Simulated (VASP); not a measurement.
Runs of VASP 6.6.1 on SrTe7. The structure is that of space group Im-3m (No. 229), or close to it. The cells are those of the table. The cell was generated, and may not be a known phase.

```tsv
task	cell	k mesh	cutoff (eV)	gap on the mesh (eV)	pressure (GPa)	relaxed volume (Å³/atom)
single point	a = 7.129 Å, angles 109.5°, 8 atoms	4 × 4 × 4	520	none	-5.4	-
relaxation of cell and atoms	relaxed from a = 6.730 Å, angles 109.5°, 8 atoms	8 × 8 × 8	600	-	0.0	29.86
single point	a = 6.771 Å, angles 109.5°, 8 atoms	8 × 8 × 8	520	none	0.0	-
relaxation of cell and atoms	relaxed from a = 7.129 Å, angles 109.5°, 8 atoms	4 × 4 × 4	600	-	0.0	(a)
single point	a = 6.730 Å, angles 109.5°, 8 atoms	4 × 4 × 4	520	none	0.3	-
```

Alike in all rows: level PBE; potentials or basis VASP PAW PBE potentials, release 64 (Sr_sv, Te); no spin polarisation; smearing gaussian 0.1 eV.

Problem. Fill in the values left out.

Solution. (a) 29.52.

Caveats: spin-orbit coupling is left out, which moves the levels of the heavy elements; the highest band isn't always empty, so the run may have too few bands (at least some runs); the cell stands under tension (at least some runs); the volume moved by over 15 % at a fixed basis, so the end points are rough (at least some runs).

A k mesh can miss the band edges, and the runs leave out spin-orbit coupling on Sr, Te.

A gap of «none» marks levels without a gap at the run's occupations.

Wall times with 8 atoms in the input: PBE single point (3 runs), 47 s to 2.3 min each; PBE cell relaxation (2 runs), 2.2 to 5.8 min each. They ran on one MPI rank of Intel Xeon 6975P-C (Granite Rapids). Launch command: `mpirun -np 1 vasp_std > vasp.out`. Each time covers all that its run computed. The hosts were shared with other jobs.

Checking the settings:

There is a warning in the output of some of the VASP runs behind these results:

```
Your highest band is occupied at some k-points! Unless you are
performing a calculation for an insulator or semiconductor, without
unoccupied bands, you have included TOO FEW BANDS!! Please increase
the parameter NBANDS in file INCAR to ensure that the highest band
is unoccupied at all k-points. It is always recommended to include
a few unoccupied bands to accelerate the convergence of
molecular-dynamics runs (even for insulators or semiconductors),
since the presence of unoccupied bands improves wavefunction
prediction and helps to suppress 'band-crossings'.
```

With so few bands the highest one wasn't always empty. A run without an empty band can't tell whether further states should be occupied, and if they should, its results are off.

The runs in the next table were repeated with the change shown and all else as before. The warning no longer appears. No other runs are compared here.

| run | change | quantity | first run | second run |
| --- | --- | --- | --- | --- |
| SrTe7, PBE, 4×4×4 mesh | NBANDS default → 44 | relaxed volume per atom (Å³) | 29.52 | 29.51 |
| SrTe7, PBE, 8×8×8 mesh | NBANDS default → 44 | relaxed volume per atom (Å³) | 29.86 | 29.86 |

The values in the table hardly move, which could only be known by checking.

All runs used VASP 6.6.1, the later ones in a build with local bug fixes. The second runs took 5.7 min to 10 min each on one core of an Intel Xeon, on a shared host.
